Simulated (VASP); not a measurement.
**BaCd2As2 with AM05: from relaxation to properties**

What structure does BaCd2As2 take at this level, and what are its properties? The steps: relaxing cell and atoms (AM05), second relaxation, density, ELF and potential (AM05), band structure (AM05), total and projected DOS (AM05), independent-particle dielectric function (AM05) and band structure (AM05 + SOC). The start is a computed cell from the Materials Project.

Method: AM05; plane waves and PAW (Ba_sv, Cd, As), in the first sound run; inputs show where later runs differ, in VASP 6.6.1.

This is a report of a sequence of runs, with most program output left out.

**1. Set-up**

Before any relaxation, the start is as follows. It takes space group P-3m1 (No. 164, trigonal). Conventional cell: a = 4.560 Å, b = 4.560 Å, c = 7.756 Å, α = 90.00°, β = 90.00°, γ = 120.00°. Ba has 6 As at 3.34 Å nearest. Cd has 4 As at 2.76 to 2.82 Å nearest. Nearest to As lie 4 Cd at 2.76 to 2.82 Å and 3 Ba at 3.34 Å. Farther neighbours are not listed.

**2. Relaxing cell and atoms (AM05)**

Properties are meant for the cell that this level of theory prefers, so cell and atoms are relaxed first (ISIF = 3) until forces and stress are small; EDIFFG sets the threshold. AM05 is built from the electron gas and the surface model, and does well on lattice constants.

INCAR reads:

```
SYSTEM = BaCd2As2
PREC = Accurate
ENCUT = 400
EDIFF = 1E-06
NELM = 100
ISMEAR = 1
SIGMA = 0.2
LREAL = .FALSE.
ALGO = Normal
GGA = AM
NBANDS = 28
LORBIT = 11
LWAVE = .FALSE.
LCHARG = .FALSE.
KPAR = 4
IBRION = 2
NSW = 60
ISIF = 3
EDIFFG = -0.01
```

POSCAR reads:

```
BaCd2As2
1.0
    4.5604509202      0.0000000000      0.0000000000
   -2.2802254601      3.9494663496      0.0000000000
    0.0000000000      0.0000000000      7.7562877100
Ba Cd As
1 2 2
Direct
    0.0000000000      0.0000000000      0.0000000000
    0.6666666700      0.3333333300      0.3710035600
    0.3333333300      0.6666666700      0.6289964400
    0.6666666700      0.3333333300      0.7351622400
    0.3333333300      0.6666666700      0.2648377600
```

KPOINTS reads:

```
Automatic mesh
0
Gamma
5 5 3
0 0 0
```

The projector-augmented-wave data sets are Ba_sv, Cd and As (PBE family, release 64).

The run is started by

```bash
$ mpirun -np 4 vasp_std
```

Wall time 51 s (4 MPI ranks of Intel Xeon 6975P-C (Granite Rapids), shared host); peak memory 0.89 GiB.

The gap is read at the computed k points alone, so it is an upper bound if they miss the band edges. The gap is under twice the smearing width, so the edge states are partly filled and the run can't tell a small gap from a semimetal. Harder data sets than Ba_sv exist (the GW ones), and pressures, volumes and forces can shift noticeably with them. The PAW data sets were made with PBE, which is usual practice but a small mismatch for other functionals. Methfessel-Paxton smearing is not meant for a cell with a gap. The run keeps the 12 symmetry operations of its start, so it cannot find a distortion of lower symmetry.

Relaxation path:

| step | energy less that of the first step (eV) | largest force (eV/Å) | pressure (GPa) | volume (Å³) |
| --- | --- | --- | --- | --- |
| 1 | 0.0000 | 0.0096 | -1.62 | 139.70 |
| 2 | -0.0218 | 0.1198 | 0.46 | 134.08 |
| 3 | -0.0234 | 0.0926 | 0.00 | 135.21 |
| 4 | -0.0242 | 0.0647 | 0.01 | 135.12 |
| 5 | -0.0248 | 0.0060 | 0.01 | 134.93 |
| 6 | -0.0249 | 0.0014 | -0.03 | 134.98 |

```csv
"conventional cell, symmetrised",before,after,change
a (Å),4.560,4.515,-1.0 %
b (Å),4.560,4.515,-1.0 %
c (Å),7.756,7.646,-1.4 %
volume (Å³/atom),27.94,27.00,-3.4 %
```

The atoms that moved most (Å, as changes of fractional coordinates times the final cell):

```csv
atom,dx,dy,dz,length
As4,0.000,0.000,0.015,0.015
As5,0.000,0.000,-0.015,0.015
```

Final coordinates:

```
Ba Cd As
1.0
     4.51507    0.00000    0.00000
    -2.25754    3.91017    0.00000
     0.00000    0.00000    7.64569
Ba Cd As
1 2 2
Direct
  0.00000 0.00000 0.00000
  0.66667 0.33333 0.37075
  0.33333 0.66667 0.62925
  0.66667 0.33333 0.73711
  0.33333 0.66667 0.26289
```

Numbers from this step:

```
electrons                       : 44
bands                           : 28
irreducible k-points            : 12
symmetry operations             : 12
free energy (TOTEN)             : -16.51 eV
energy at zero smearing         : -16.51 eV
Fermi energy                    : 2.977 eV
pressure                        : -0.03484 GPa
metallic                        : no
valence top at k                : 0, 0, 0
conduction bottom at k          : 0, 0, 0
least direct gap at k           : 0, 0, 0
SCF cycles over all ionic steps : 45
gap on the k-mesh               : 0.2425 eV
least direct gap on the k-mesh  : 0.2425 eV
```

It ends with a largest force of 0.001 eV/Å and a pressure of -0.03 GPa.

**3. Second relaxation**

A relaxation keeps the plane waves of the cell it began with, so it is repeated from the new cell, on a basis made for it.

INCAR is that of step 2.

POSCAR reads:

```
BaCd2As2
1.0
    4.5150711272      0.0000000000      0.0000000000
   -2.2575355636      3.9101662960      0.0000000000
    0.0000000000      0.0000000000      7.6456932123
Ba Cd As
1 2 2
Direct
    0.0000000000      0.0000000000      0.0000000000
    0.6666666700      0.3333333300      0.3707451308
    0.3333333300      0.6666666700      0.6292548692
    0.6666666700      0.3333333300      0.7371138674
    0.3333333300      0.6666666700      0.2628861326
```

KPOINTS is that of step 2.

The run is started by

```bash
$ mpirun -np 4 vasp_std
```

The job ended after 17 s (4 MPI ranks; peak memory 0.77 GiB).

Little changed from the start: no atom moved by 0.005 Å and no cell edge by 0.1 %.

Numbers from this step:

```
Fermi energy                    : 2.987 eV
pressure                        : 0.03164 GPa
SCF cycles over all ionic steps : 19
gap on the k-mesh               : 0.2459 eV
least direct gap on the k-mesh  : 0.2459 eV
```

It ends with a largest force of 0.003 eV/Å and a pressure of 0.03 GPa. The volume moved by only 0.12 %, so the volume is settled.

**4. Density, ELF and potential (AM05)**

A single point on the relaxed cell gives a clean self-consistent state, with density, ELF and potential written out.

Changes to INCAR since step 3:

```diff
@@ -13,7 +13,5 @@
 LWAVE = .FALSE.
-LCHARG = .FALSE.
-KPAR = 4
-IBRION = 2
-NSW = 60
-ISIF = 3
-EDIFFG = -0.01
+LCHARG = .TRUE.
+ISIF = 2
+LELF = .TRUE.
+LVHAR = .TRUE.
```

POSCAR reads:

```
BaCd2As2
1.0
    4.5135363115      0.0000000000      0.0000000000
   -2.2567681558      3.9088371066      0.0000000000
    0.0000000000      0.0000000000      7.6413310683
Ba Cd As
1 2 2
Direct
    0.0000000000      0.0000000000      0.0000000000
    0.6666666700      0.3333333300      0.3707542473
    0.3333333300      0.6666666700      0.6292457527
    0.6666666700      0.3333333300      0.7371056936
    0.3333333300      0.6666666700      0.2628943064
```

KPOINTS is that of step 3.

The run is started by

```bash
$ mpirun -np 4 vasp_std
```

Elapsed: 8.2 s, on 4 MPI ranks; peak memory 0.52 GiB.

Numbers from this step:

* SCF cycles: 14
* pressure: 0.01531 GPa
* gap on the k-mesh: 0.2457 eV
* least direct gap on the k-mesh: 0.2457 eV

Valence electrons inside each PAW sphere by angular momentum. Sphere charges, by row:

| atom | s (e) | p (e) | d (e) | tot (e) |
| --- | --- | --- | --- | --- |
| Ba1 | 2.009 | 5.591 | 0.344 | 7.945 |
| Cd2 | 0.47 | 0.327 | 9.516 | 10.31 |
| Cd3 | 0.47 | 0.327 | 9.516 | 10.31 |
| As4 | 1.22 | 1.55 | 0.016 | 2.786 |
| As5 | 1.22 | 1.55 | 0.016 | 2.786 |

Electrostatic potential energy in the ac plane at fractional y = 0.333, with atoms of Cd and As within 0.2 Å of it. With pseudopotentials it is smooth inside the atoms' cores, unlike the true potential.

Ten even steps from '0' (-37 eV) to '9' (3 eV), each cell a mean:
```
88888999999999
98888999999999
99999999888999
99999997322689
99999983000179
99999971052059
99999971020069
99999985000489
99999998656899
99999999988999
99999999888999
99999998767789
99999986656679
99999976555678
99999976555678
99999976555679
99999987666789
99999999888899
99999999999999
99999999999999
98889999999999
88888999999999
88788999999999
```
Columns run along a (4.5 Å; values clipped at the 3rd and 97th percentile), rows up along c (7.6 Å). Atoms in or near the plane, at fractional coordinates: Cd at (0.67, 0.37), As at (0.67, 0.74).

Valence density in the ac plane at fractional y = 0.333, with atoms of Cd and As within 0.2 Å of it. It is the smooth field of the valence electrons, not physical close to the nuclei.

Ten steps, logarithmic in the rise over the least value, from '_' (-0.1 e/Å³) to '@' (8.3 e/Å³), each cell a mean:
```
----------::::::::::::::::::
::------::::::----------::::
::::::::::::----======----::
::::::::::----==========----
::::::::::--==============--
--::::::----====--__::====--
----::------======::--====--
------------==============--
--------------==========----
::::::::::::--------------::
::::::::::::--------------::
::::::::::::--==++++++==--::
::::::::::::--++##%%##**==--
::::::::::--==##@@@@@@##++--
------------==##@@@@@@##++--
------------==**%%%%%%**==--
--------------==++****==----
------------------==--------
----------::::::::::::::::::
::------::::::::::::::::::::
::------::::::::::::::::::::
::--------::::::::::::::::::
----------::::::::::::::::::
```
Columns run along a (4.5 Å), rows up along c (7.6 Å). Atoms in or near the plane, at fractional coordinates: Cd at (0.67, 0.37), As at (0.67, 0.74).

ELF in the ac plane at fractional y = 0.333, with atoms of Cd and As within 0.2 Å of it. It is the smooth field of the valence electrons, not physical close to the nuclei.

Ten even steps from '_' (0.00) to '@' (0.86), each cell a mean:
```
::==++==::....::++++++--....
..::::::....::++%%%%%%**--..
..__..__..::++%%@@@@@@@@**--
::..____::++%%@@@@@@@@@@%%**
==::....--##@@@@@@%%%%@@@@%%
==::..::==##@@@@##++**@@@@%%
==::::::--**@@@@##++**%%@@##
--::::::::++%%@@%%%%%%@@%%**
::::::::::==**%%%%%%%%%%##==
::::::::::::==++******++==--
............::::::::::::::::
..............::::::::::::..
..::::::::::::::::....::::..
::--------::::::______..::::
--++++++==::::::______..::::
==******++--::::..____::::::
++######**==::::------::::--
++**##****==--::::::::::::--
==========--::::::::::::::--
::::::::::..................
....::....__________________
..------..__________________
::==++==::..____..::..______
```
Columns run along a (4.5 Å), rows up along c (7.6 Å). Atoms in or near the plane, at fractional coordinates: Cd at (0.67, 0.37), As at (0.67, 0.74).

In this run the pressure is 0.02 GPa, small enough to go on.

**5. Band structure (AM05)**

Levels along the symmetry lines show where the bands peak and cross; KPOINTS_OPT computes them in the converged potential.

INCAR reads:

```
SYSTEM = BaCd2As2
PREC = Accurate
ENCUT = 400
EDIFF = 1E-06
NELM = 100
ISMEAR = 1
SIGMA = 0.2
LREAL = .FALSE.
ALGO = Normal
GGA = AM
NBANDS = 37
LORBIT = 11
LWAVE = .FALSE.
LCHARG = .FALSE.
KPAR = 4
```

POSCAR is that of step 4.

KPOINTS is that of step 4.

KPOINTS_OPT reads:

```
Line mode
16
Line-mode
Reciprocal
  0.00000000   0.00000000   0.00000000 GAMMA
  0.50000000   0.00000000   0.00000000 M

  0.50000000   0.00000000   0.00000000 M
  0.33333333   0.33333333   0.00000000 K

  0.33333333   0.33333333   0.00000000 K
  0.00000000   0.00000000   0.00000000 GAMMA

  0.00000000   0.00000000   0.00000000 GAMMA
  0.00000000   0.00000000   0.50000000 A

  0.00000000   0.00000000   0.50000000 A
  0.50000000   0.00000000   0.50000000 L

  0.50000000   0.00000000   0.50000000 L
  0.33333333   0.33333333   0.50000000 H

  0.33333333   0.33333333   0.50000000 H
  0.00000000   0.00000000   0.50000000 A

  0.50000000   0.00000000   0.50000000 L
  0.50000000   0.00000000   0.00000000 M

  0.33333333   0.33333333   0.00000000 K
  0.33333333   0.33333333   0.50000000 H
```

The run is started by

```bash
$ mpirun -np 4 vasp_std
```

Wall time 51 s (4 MPI ranks); peak memory 0.93 GiB.

Spin-orbit coupling is off here; with elements this heavy it splits and shifts levels by tenths of an eV or more.

Numbers from this step:

* SCF cycles: 15
* bands: 37
* pressure: 0.01659 GPa
* least gap on mesh and path: 0.2458 eV
* least direct gap on mesh and path: 0.2458 eV

The electronic bands at the labelled points (eV, zero at the valence-band top; v1 is the highest filled band, c1 the lowest empty one):

```csv
point,v4,v3,v2,v1,c1,c2,c3,c4
Γ,-1.26,-0.13,0.00,0.00,0.25,0.46,1.91,2.63
0.47 of the way,-2.17,-1.52,-0.89,-0.77,1.36,1.67,2.87,3.36
M,-2.02,-1.96,-1.87,-1.37,0.88,2.77,2.78,4.11
0.47 of the way,-2.66,-1.95,-1.83,-1.35,1.83,2.60,2.83,4.16
K,-3.44,-1.73,-1.73,-1.41,2.64,2.64,3.31,3.36
0.53 of the way,-2.44,-1.84,-1.35,-0.54,1.56,2.15,2.64,3.21
Γ,-1.26,-0.13,0.00,0.00,0.25,0.46,1.91,2.63
0.53 of the way,-1.11,-1.11,-0.30,-0.30,0.31,1.26,2.37,2.66
A,-0.82,-0.82,-0.69,-0.69,0.28,1.51,2.61,2.61
0.47 of the way,-1.63,-1.57,-1.20,-0.66,1.43,2.04,2.44,2.75
L,-2.45,-2.29,-0.77,-0.76,0.95,1.86,2.02,3.04
0.47 of the way,-2.62,-2.29,-1.46,-1.06,1.33,2.50,2.69,2.93
H,-2.92,-2.18,-1.74,-1.74,2.11,2.11,3.85,4.08
0.47 of the way,-2.09,-1.69,-1.23,-1.09,1.81,1.96,2.80,2.87
A,-0.82,-0.82,-0.69,-0.69,0.28,1.51,2.61,2.61
jump to L,-2.45,-2.29,-0.77,-0.76,0.95,1.86,2.02,3.04
0.47 of the way,-2.26,-2.16,-1.36,-0.99,1.00,2.29,2.45,3.12
M,-2.02,-1.96,-1.87,-1.37,0.88,2.77,2.78,4.11
jump to K,-3.44,-1.73,-1.73,-1.41,2.64,2.64,3.31,3.36
0.47 of the way,-3.27,-1.74,-1.74,-1.70,2.34,2.34,3.54,3.77
H,-2.92,-2.18,-1.74,-1.74,2.11,2.11,3.85,4.08
```

Of the projections kept (Ba, Cd, As), the largest for each band there; the rest of the weight can lie on other orbitals:

```csv
point,v4,v3,v2,v1,c1,c2,c3,c4
Γ,As 0.64,As 0.76,As 0.80,As 0.80,As 0.51,Cd 0.67,Ba 0.71,Ba 0.70
M,As 0.64,As 0.60,As 0.68,As 0.65,Cd 0.39,Cd 0.43,As 0.53,Ba 0.51
K,As 0.63,As 0.63,As 0.63,As 0.67,Ba 0.36,Ba 0.36,Ba 0.46,Ba 0.59
Γ,As 0.64,As 0.76,As 0.80,As 0.80,As 0.51,Cd 0.67,Ba 0.71,Ba 0.70
A,As 0.65,As 0.65,As 0.72,As 0.72,Cd 0.68,Cd 0.51,Ba 0.76,Ba 0.76
L,As 0.63,As 0.64,As 0.75,As 0.74,Ba 0.69,Cd 0.68,As 0.41,Cd 0.57
```

The path finds the gap of the mesh within 0.02 eV, so the mesh comes close to both band edges.

**6. Total and projected DOS (AM05)**

A density of states needs more k-points than a total energy; ISMEAR = -5 takes tetrahedra, and LORBIT projects the states on the PAW spheres. The mesh is finer than in the run before.

Changes to INCAR since step 5:

```diff
@@ -5,3 +5,3 @@
 NELM = 100
-ISMEAR = 1
+ISMEAR = -5
 SIGMA = 0.2
@@ -15 +15,2 @@
 KPAR = 4
+NEDOS = 2001
```

POSCAR is that of step 5.

KPOINTS reads:

```
Automatic mesh
0
Gamma
7 7 4
0 0 0
```

The run is started by

```bash
$ mpirun -np 4 vasp_std
```

It took 22 s on 4 MPI ranks; peak memory 0.96 GiB.

Numbers from this step:

```yaml
irreducible_k_points: 28
free_energy_toten: -16.53 eV
fermi_energy: 2.861 eV
pressure: 0.01674 GPa
gap_on_the_k_mesh: 0.2495 eV
least_direct_gap_on_the_k_mesh: 0.2495 eV
```

The density of states has structure finer than the step of the table below, so its rows give means over 0.5 eV, whole bins alone (the curve runs from -12.0 to 4.23 eV). Peaks (eV: height): total -10.47: 16.3, -8.71: 40.1, -8.46: 44.2, -8.21: 24.6; As p -4.04: 0.959, -2.04: 1.65, -1.62: 1.28, -1.12: 1.55; Cd s -10.63: 0.212, -4.29: 1.27, 2.47: 0.488, 2.89: 0.535; Ba d -1.28: 0.211, 1.55: 0.495, 2.39: 0.642, 2.89: 0.895; Cd p -2.37: 0.300, -2.04: 0.483, -1.70: 0.267, 4.06: 0.280.

States under -12.0 eV and over 4.2 eV are left out. Table of density of states by energy, zero at the valence-band top; means over each step; 7 of 8 lines; values in states/eV/cell:

| energy (eV) | total | As p | Cd s | Ba d | Cd p | Cd d | As s |
| --- | --- | --- | --- | --- | --- | --- | --- |
| -11.5 | 0 | 0 | 0 | 0 | 0 | 0 | 0 |
| -11.0 | 0.796 | 0.00212 | 0.0348 | 0.00116 | 0.00594 | 0.0707 | 0.364 |
| -10.5 | 7.18 | 0.0243 | 0.119 | 0.0165 | 0.0813 | 1.27 | 3.08 |
| -10.0 | 0 | 0 | 0 | 0 | 0 | 0 | 0 |
| -9.5 | 0 | 0 | 0 | 0 | 0 | 0 | 0 |
| -9.0 | 2.54 | 0.0120 | 0.00285 | 4.4e-4 | 0.00137 | 2.33 | 0.00203 |
| -8.5 | 28.1 | 0.136 | 0.0532 | 0.00515 | 0.0134 | 26.0 | 0.0945 |
| -8.0 | 9.15 | 0.0287 | 0.0349 | 0.00983 | 0.0296 | 7.46 | 0.732 |
| -7.5 | 0.137 | 2.9e-4 | 1.6e-4 | 2.6e-4 | 8.5e-4 | 0.0998 | 0.0202 |
| -7.0 | 0 | 0 | 0 | 0 | 0 | 0 | 0 |
| -6.5 | 0 | 0 | 0 | 0 | 0 | 0 | 0 |
| -6.0 | 0 | 0 | 0 | 0 | 0 | 0 | 0 |
| -5.5 | 0 | 0 | 0 | 0 | 0 | 0 | 0 |
| -5.0 | 0.00258 | 4.1e-4 | 5.0e-4 | 4.8e-5 | 6.4e-5 | 4.8e-5 | 2.4e-5 |
| -4.5 | 2.50 | 0.393 | 0.521 | 0.0386 | 0.0353 | 0.0824 | 0.0696 |
| -4.0 | 3.89 | 0.616 | 0.747 | 0.0497 | 0.0651 | 0.138 | 0.199 |
| -3.5 | 0.664 | 0.114 | 0.125 | 0.00798 | 0.0188 | 0.0260 | 0.0134 |
| -3.0 | 0.833 | 0.178 | 0.0610 | 0.0115 | 0.0598 | 0.0193 | 0.00809 |
| -2.5 | 2.38 | 0.576 | 0.0639 | 0.0530 | 0.190 | 0.0477 | 0.0141 |
| -2.0 | 4.17 | 1.11 | 0.0487 | 0.118 | 0.324 | 0.103 | 0.0194 |
| -1.5 | 4.22 | 1.22 | 0.0303 | 0.179 | 0.233 | 0.166 | 0.0192 |
| -1.0 | 3.98 | 1.29 | 0.0119 | 0.153 | 0.182 | 0.189 | 0.00820 |
| -0.5 | 1.26 | 0.444 | 0.00228 | 0.0413 | 0.0523 | 0.0690 | 0.00130 |
| 0.0 | 0.0499 | 0.0190 | 1.4e-4 | 0.00106 | 0.00181 | 0.00308 | 6.4e-5 |
| 0.5 | 0.0742 | 0.00473 | 0.0172 | 0.00482 | 0.00103 | 6.4e-4 | 0.00789 |
| 1.0 | 0.878 | 0.0618 | 0.0938 | 0.128 | 0.0227 | 0.0229 | 0.0400 |
| 1.5 | 2.70 | 0.204 | 0.223 | 0.450 | 0.0772 | 0.0660 | 0.0994 |
| 2.0 | 2.70 | 0.241 | 0.279 | 0.395 | 0.0774 | 0.0496 | 0.118 |
| 2.5 | 3.86 | 0.345 | 0.402 | 0.537 | 0.135 | 0.0723 | 0.129 |
| 3.0 | 4.35 | 0.412 | 0.374 | 0.752 | 0.171 | 0.0844 | 0.111 |
| 3.5 | 3.16 | 0.247 | 0.123 | 0.642 | 0.194 | 0.0562 | 0.0740 |

The gap on this mesh is 0.25 eV. In the top eV of the valence band the largest shares in the PAW spheres are As p 34 % and Cd d 5 %. The rest lies in smaller channels or between the spheres.

**7. Independent-particle dielectric function (AM05)**

LOPTICS sums transitions from filled to empty bands. NBANDS is raised for it.

INCAR reads:

```
SYSTEM = BaCd2As2
PREC = Accurate
ENCUT = 400
EDIFF = 1E-06
NELM = 100
ISMEAR = 1
SIGMA = 0.2
LREAL = .FALSE.
ALGO = Normal
GGA = AM
NBANDS = 62
LORBIT = 11
LWAVE = .FALSE.
LCHARG = .FALSE.
KPAR = 4
LOPTICS = .TRUE.
NEDOS = 1500
CSHIFT = 0.1
```

POSCAR is that of step 6.

KPOINTS is that of step 6.

The run is started by

```bash
$ mpirun -np 4 vasp_std
```

Run time: 36 s. Hardware: 4 MPI ranks; peak memory 1.6 GiB; 1.9 min of CPU time.

With so small a gap the low-energy part of the spectrum hangs on the few k-points near the gap and is not converged. These are independent-particle spectra without excitons or local fields, and fine structure depends on the mesh and on CSHIFT.

This step gave:

```yaml
bands: 62
energy_at_zero_smearing: -16.53 eV
fermi_energy: 2.975 eV
pressure: 0.01550 GPa
gap_on_the_k_mesh: 0.2496 eV
least_direct_gap_on_the_k_mesh: 0.2496 eV
```

The imaginary dielectric function has structure finer than the step of the table below, so its rows give means over 1 eV, whole bins alone (the curve runs from 0 to 25.0 eV). Peaks (eV: height): xx 0.3: 48.6, 2.8: 17.3; zz 0.4: 18.4, 1.9: 15.5, 2.4: 18.5, 3.4: 13.5, 4.1: 13.8, 4.7: 13.6.

The imaginary dielectric function by photon energy; means over each step:

```csv
photon energy (eV),xx,zz
1,10.1,2.93
2,15.3,13.4
3,14.9,12.1
4,12.6,12.3
5,7.74,10.7
6,4.92,5.89
7,2.78,2.25
8,1.97,1.30
9,1.30,1.21
10,1.12,1.15
11,1.07,1.22
12,0.778,0.870
13,0.779,0.724
14,0.890,0.793
15,1.18,1.06
16,1.21,1.18
17,1.04,1.18
18,1.11,1.06
19,0.788,0.725
20,0.714,0.799
21,0.565,0.596
22,0.368,0.367
23,0.284,0.275
24,0.221,0.222
```

Real dielectric function against photon energy:

```
photon energy (eV)      xx        zz
                 0    76.7      28.6
                 1    12.7      13.6
                 2    11.4      12.6
                 3    2.74      6.23
                 4  -0.955      4.01
                 5   -4.00     -3.90
                 6   -3.26     -6.08
                 7   -2.28     -2.64
                 8   -1.67     -1.39
                 9   -1.13    -0.691
                10  -0.363    -0.108
                11  -0.258   -0.0930
                12  0.0825    0.0367
                13   0.307     0.280
                14   0.724     0.631
                15   0.615     0.737
                16   0.306     0.286
                17   0.280     0.416
                18   0.355    0.0145
                19  0.0994     0.321
                20   0.102     0.117
                21  0.0598  -0.00438
                22   0.159     0.137
                23   0.234     0.251
                24   0.331     0.292
```

The mean of ε2 over directions passes 5 % of its top at 0.04 eV, against a least direct gap of 0.25 eV on this mesh; what lies under the gap is the tail of the broadening by CSHIFT.

**A fault in the set-up: a metal's smearing on a cell with a gap**

The input of the optics run in step 7 has Methfessel-Paxton smearing (ISMEAR = 1) with a width of 0.2 eV, which is meant for metals. Its occupations overshoot, going below zero and above one, so in a cell with a gap it can move charge between the band edges and put the Fermi level inside a band.

The rerun has a narrow Gaussian smearing. Its thresholds are tighter too, and the first input is also run with tightened thresholds, to tell their effect from the setting's. Changes to INCAR:

```diff
-EDIFF = 1E-06
+EDIFF = 1E-08
-NELM = 100
+NELM = 300
-ISMEAR = 1
+ISMEAR = 0
-SIGMA = 0.2
+SIGMA = 0.01
```

The runs side by side:

| run | ISMEAR | SIGMA (eV) | gap (eV) | pressure (GPa) | ε∞ xx | ε∞ zz | wall time |
| --- | --- | --- | --- | --- | --- | --- | --- |
| first run | 1 | 0.2 | 0.250 | 0.02 | 76.677 | 28.558 | 36 s |
| tighter thresholds | 1 | 0.2 | 0.250 | 0.02 | 76.678 | 28.559 | 43 s |
| test | 0 | 0.02 | 0.249 | 0.02 | 79.558 | 26.774 | 39 s |
| rerun | 0 | 0.01 | 0.249 | 0.02 | 80.436 | 26.788 | 39 s |

The series hasn't fully settled: in its last step ε∞ xx goes from 79.558 to 80.436 (+1.1 %), so the rerun is still uncertain by at least that much. The first run was on 4 MPI ranks of Intel Xeon 6975P-C (Granite Rapids), shared host. The new runs used another build of VASP 6.6.1, on 4 MPI ranks of AMD EPYC (Zen 4) in a virtual machine, shared host.

Other runs of this study shared this setting, and were rerun too:

| run | quantity | first | rerun | wall time, on various hosts |
| --- | --- | --- | --- | --- |
| AM05 cell relaxation, first cell vector 4.560 Å (step 2) | gap (eV) | 0.243 | 0.242 | 51 s (4 ranks) → 72 s (4 ranks) |
|  | lattice constant c (Å) | 7.646 | 7.644 |  |
| AM05 cell relaxation, first cell vector 4.515 Å (step 3) | gap (eV) | 0.246 | 0.246 | 17 s (4 ranks) → 15 s (4 ranks) |
| AM05 run, first cell vector 4.514 Å (step 4) | gap (eV) | 0.246 | 0.245 | 8.2 s (4 ranks) → 12 s (4 ranks) |
|  | pressure (GPa) | 0.02 | 0.01 |  |
| AM05 band run, first cell vector 4.514 Å (step 5) | gap (eV) | 0.246 | 0.245 | 51 s (4 ranks) → 76 s (4 ranks) |
|  | pressure (GPa) | 0.02 | 0.01 |  |

ε∞ xx goes from 76.677 to 80.436 (+4.9 %) and ε∞ zz goes from 28.558 to 26.788 (-6.2 %). These values supersede the first ones. Other numbers and conclusions above still rest on the first settings, and may be off too.

(Continued in part 2 of 2.)

[Lines on the potential files, build, host, timing and source positions are cut from VASP's logs without a mark.]

[Logs are printed without paths, hosts, clocks, repeated set-up lines and the standing remarks that a program may print on its own settings, such as how far it seeks lower states.]

[Hosts, paths, dates, database ids (printed as entryN), source tags and the programs' standing remarks are cut or masked in the printed files.]

[In band tables of VASP the shares of atoms and orbitals are scaled to a sum of 1 inside the atoms' spheres.]
